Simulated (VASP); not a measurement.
# ZrSe2 (P-3m1) in VASP: settings compared, part 2 of 2

VASP 6.6.1.

### Step 3. EvGW0 quasiparticle levels, PBE

Input file POSCAR:

```
ZrSe2
1.0
    3.7980000000      0.0000000000      0.0000000000
   -1.8990000000      3.2891644836      0.0000000000
    0.0000000000      0.0000000000      6.1920000000
Zr Se
1 2
Direct
    0.0000000000      0.0000000000      0.0000000000
    0.6666666667      0.3333333333      0.7500000000
    0.3333333333      0.6666666667      0.2500000000
```

Input file INCAR.step1:

```
ALGO = Normal
EDIFF = 1E-8
ENCUT = 450
GGA = PE
ISMEAR = 0
LASPH = T
LCHARG = F
LREAL = F
LWAVE = T
NELM = 60
PREC = Accurate
SIGMA = 0.01
```

Input file INCAR.step2:

```
ALGO = Exact
EDIFF = 1E-8
ENCUT = 450
GGA = PE
ISMEAR = 0
ISTART = 1
LASPH = T
LCHARG = F
LOPTICS = T
LREAL = F
LWAVE = T
NBANDS = 490
NELM = 1
PREC = Accurate
SIGMA = 0.01
```

Input file INCAR.step3:

```
ALGO = EVGW0
EDIFF = 1E-8
ENCUT = 450
ENCUTGW = 150
GGA = PE
ISMEAR = 0
ISTART = 1
LASPH = T
LCHARG = F
LREAL = F
LWAVE = F
NBANDS = 490
NBANDSGW = 20
NELMGW = 4
NOMEGA = 64
PREC = Accurate
PRECFOCK = Fast
SIGMA = 0.01
```

Input file KPOINTS:

```
k-points
0
Gamma
  3 3 2
```

Potentials or basis: VASP PAW PBE potentials, release 64 (Zr_sv_GW, Se_GW).

Command:

```console
cat potpaw_PBE.64/Zr_sv_GW/POTCAR potpaw_PBE.64/Se_GW/POTCAR > POTCAR
cp INCAR.step1 INCAR
mpirun -np 1 vasp_std > vasp.out
cp INCAR.step2 INCAR
mpirun -np 1 vasp_std > vasp.out
cp INCAR.step3 INCAR
mpirun -np 1 vasp_std > vasp.out
```

OUTCAR:

```text
EDIFF = 1E-8
   ENCUT = 450
   ENCUTGW = 150
   GGA = PE
   ISMEAR = 0
   ISTART = 1
   LASPH = T
   LREAL = F
   NELMGW = 4
   PREC = Accurate
   PRECFOCK = Fast

 ion  position               nearest neighbor table
   1  0.000  0.000  0.000-   2 2.68   3 2.68   2 2.68   3 2.68   2 2.68   3 2.68
   2  0.667  0.333  0.750-   1 2.68   1 2.68   1 2.68
   3  0.333  0.667  0.250-   1 2.68   1 2.68   1 2.68

  LATTYP: Found a hexagonal cell.
 ALAT       =     3.7980000000
 C/A-ratio  =     1.6303317536

  Lattice vectors:

 A1 = (   3.7980000000,   0.0000000000,   0.0000000000)
 A2 = (  -1.8990000000,   3.2891644836,   0.0000000000)
 A3 = (   0.0000000000,   0.0000000000,   6.1920000000)

Analysis of symmetry for initial positions (statically):
=====================================================================
 Subroutine PRICEL returns:
 Original cell was already a primitive cell.

 Routine SETGRP: Setting up the symmetry group for a
 hexagonal supercell.

 Subroutine GETGRP returns: Found 12 space group operations
 (whereof 12 operations were pure point group operations)
 out of a pool of 24 trial point group operations.

The static configuration has the point symmetry D_3d.

Analysis of symmetry for dynamics (positions and initial velocities):
=====================================================================
 Subroutine PRICEL returns:
 Original cell was already a primitive cell.

 Routine SETGRP: Setting up the symmetry group for a
 hexagonal supercell.

 Subroutine GETGRP returns: Found 12 space group operations
 (whereof 12 operations were pure point group operations)
 out of a pool of 24 trial point group operations.

The dynamic configuration has the point symmetry D_3d.
[... 70 lines left out ...]
   NGX,Y,Z   is equivalent  to a cutoff of  12.26, 12.26, 12.89 a.u.
   NGXF,Y,Z  is equivalent  to a cutoff of  24.51, 24.51, 25.77 a.u.
 SYSTEM =  unknown system
   PREC   = accura    normal or accurate (medium, high low for compatibility)
   ISTART =      1    job   : 0-new  1-cont  2-samecut
   ICHARG =      0    charge: 1-file 2-atom 10-const
   ISPIN  =      1    spin polarized calculation?
   LNONCOLLINEAR =      F non collinear calculations
   LSORBIT =      F    spin-orbit coupling
   LASPH  =      T    aspherical Exc in radial PAW
   ENCUT  =  450.0 eV  33.07 Ry    5.75 a.u.   6.57  6.57 10.71*2*pi/ulx,y,z
   NELM   =     60;   NELMIN=  2; NELMDL=  0     # of ELM steps
   EDIFF  = 0.1E-07   stopping-criterion for ELM
   LREAL  =      F    real-space projection
   EDIFFG = 0.1E-06   stopping-criterion for IOM
   NSW    =      0    number of steps for IOM
   IBRION =     -1    ionic relax: 0-MD 1-quasi-New 2-CG
   NFREE  =      0    steps in history (QN), initial steepest desc. (CG)
   ISIF   =      0    stress and relaxation
   ISYM   =      3    0-nonsym 1-usesym 2-fastsym
   POTIM  = 0.5000    time-step for ionic-motion
   TEBEG  =    0.0;   TEEND  =   0.0 temperature during run
   PSTRESS=    0.0 pullay stress
   NELECT =      24.0000    total number of electrons
   NUPDOWN=      -1.0000    fix difference up-down
   EMIN   =  10.00;   EMAX   =-10.00  energy-range for DOS
   EFERMI =   0.00;   METHOD = LEGACY
   ISMEAR =     0;   SIGMA  =   0.01  broadening in eV -4-tet -1-fermi 0-gaus
   EFERMI_NEDOS =   21; number of points for ismear=-14 and -15
   IALGO  =     38    algorithm
   IMIX   =      4    mixing-type and parameters
     AMIX     =   0.40;   BMIX     =  1.00
     AMIX_MAG =   1.60;   BMIX_MAG =  1.00
  volume/ion in A,a.u.               =      25.78       174.00
  Fermi-wavevector in a.u.,A,eV,Ry     =   1.108293  2.094371 16.712230  1.228314
  Thomas-Fermi vector in A             =   2.244819
   LORBIT       =      0    0 simple, 1 ext, 2 COOP (PROOUT), +10 PAW based schemes
   GGA     = PE    functional components
   LHFCALC =     T    Hartree Fock is set to
   PRECFOCK=fast      Normal, Fast or Accurate (Low or Medium for compatibility)
   ENCUT4O =  -1.0   cutoff for four orbital integrals eV
   NKREDX  =     1    reduce k-point grid by
   NKREDY  =     1    reduce k-point grid by
   NKREDZ  =     1    reduce k-point grid by
   AEXX    =    1.0000 exact exchange contribution
   HFSCREEN=    0.0000 screening length (either q_TF or 0.3 A-1)
   HFSCREENC=   0.0000 screening length for correlation (either q_TF or 0.3 A-1)
   ENCUTFOCK=  -1.0 apply spherical cutoff to Coloumb kernel
   IVDW    =     0    specifies the selected vdW correction
   LEPSILON=     F    determine dielectric tensor
   LRPA    =     F    only Hartree local field effects (RPA)
   LRPAFORCE           =     F    calculate RPA forces
   ENCUTGW             = 150.0    cutoff for response function in eV
   ENCUTGWSOFT         = 120.0    soft cutoff for Coulomb kernel in GW response function in eV
   ENCUTLF             =  -1.0    cutoff for local field effects
   NELMGW              =     4    number of iterations in solving QP/BSE equation
   NELMHF              =     1    number of iterations in the inner HF iteration
   NKREDLFX            =     1    NKREDLFY  =   1   NKREDLFZ  =   1
 non-spin polarized calculation
 Gauss-broadening in eV      SIGMA  =   0.01
  energy-cutoff  :      450.00
  volume of cell :       77.35
 maximum number of plane-waves:      1713
 NGX is ok and might be reduce to    28
  NGX = 14; NGY = 14; NGZ = 24
   NGX = 13   NGY = 13   NGZ = 21
 maximum number of plane-waves:       336

 QP shifts <psi_nk| G(iteration)W_0 |psi_nk>: iteration 1
 for sc-GW calculations column KS-energies equals QP-energies in previous step
 and V_xc(KS)=  KS-energies - (<T + V_ion + V_H > + <T+V_H+V_ion>^1  + <V_x>^1)

 k-point   1 :       0.0000    0.0000    0.0000
  band No.  KS-energies  QP-energies   sigma(KS)   V_xc(KS)     V^pw_x(r,r')   Z            occupation Imag(sigma)

      1     -45.3566     -45.7476     -21.3664     -20.6840     -34.2516       0.5731       2.0000       1.4462
      2     -23.4365     -24.1298     -20.4010     -19.3254     -27.5128       0.6445       2.0000       0.8232
      3     -23.2800     -23.9844     -20.5676     -19.4801     -27.5896       0.6477       2.0000       0.7108
      4     -23.2800     -23.9844     -20.5676     -19.4801     -27.5896       0.6477       2.0000       0.7108
      5      -8.9503      -9.4611     -13.2593     -12.4891     -19.9538       0.6632       2.0000       1.4486
      6      -7.6870      -8.2169     -14.0022     -13.2038     -20.0305       0.6638       2.0000       1.1390
[... 557 lines left out ...]
      6      -8.4743      -8.4887     -13.9744       5.4785     -20.0888       0.6666       2.0000       1.1604
[... 12 lines left out ...]
     19      11.8652      11.8649     -10.3650      22.2298      -4.9444       0.7650       0.0000      -0.4337
     20      11.7272      11.7265      -8.2506      19.9769      -3.6203       0.7838       0.0000      -0.2667
```

It took 77 min on 1 thread of AMD EPYC, shared host; peak memory 0.76 GiB.

What came out:

| Quantity | Value |
| --- | --- |
| Band gap on the k mesh, mean-field level | 0.53 eV, indirect (least direct gap 0.96 eV) |
| Quasiparticle gap | 1.49 eV |
| Least direct quasiparticle gap | 2.09 eV |

Quasiparticle gap after each update of the energies (eV): 1.33, 1.46, 1.49, 1.49

Caveat: the k mesh is coarse (spacing up to 0.64 Å⁻¹), so the values aren't converged; screening cutoff and mesh are small and nothing is extrapolated, so the quasiparticle values aren't converged; an odd mesh through Γ misses points on the zone boundary, where band edges often lie.

Checking the settings:

There is a warning in the output of the VASP run above:

```
Automatic setting of frequency mesh for GW failed. Frequency mesh
properly not suitable for determining QP energies. Consider
increasing number of kpoints.
```

The frequency grid, with NOMEGA = 64 and OMEGAMAX left to VASP, is too coarse for a Kohn–Sham gap of 0.53 eV. By default VASP stretches the grid to reach the deepest valence level, and Zr_sv_GW holds deep semicore states, so few points are left for the transitions near the gap. The warning speaks of k-points, but it appears when OMEGAMAX/NOMEGA is more than about half the Kohn–Sham gap, and a denser frequency grid ends it on the same k mesh.

The run was repeated with these lines in the INCAR, all else as before:

```
NOMEGA = 128
OMEGAMAX = 30
```

The warning no longer appears. A third run, with NOMEGA = 224, tests whether that is enough.

|  | first run | second run | third run |
| --- | --- | --- | --- |
| quasiparticle gap (eV) | 1.49 | 1.35 | 1.31 |
| least direct quasiparticle gap (eV) | 2.09 | 1.94 | 1.88 |

The coarse grid made the gap 0.14 eV wider than the second run's. Refining further moves it by only 0.04 eV, so about 1.31 eV is the value to keep from these settings. The k mesh, the bands and the response cutoff are unchanged, so this says nothing about their convergence.

All runs used VASP 6.6.1, the later ones in a build with local bug fixes that don't change this comparison. The second took 42 min on one core of an Intel Xeon Platinum 8375C, on a shared host.
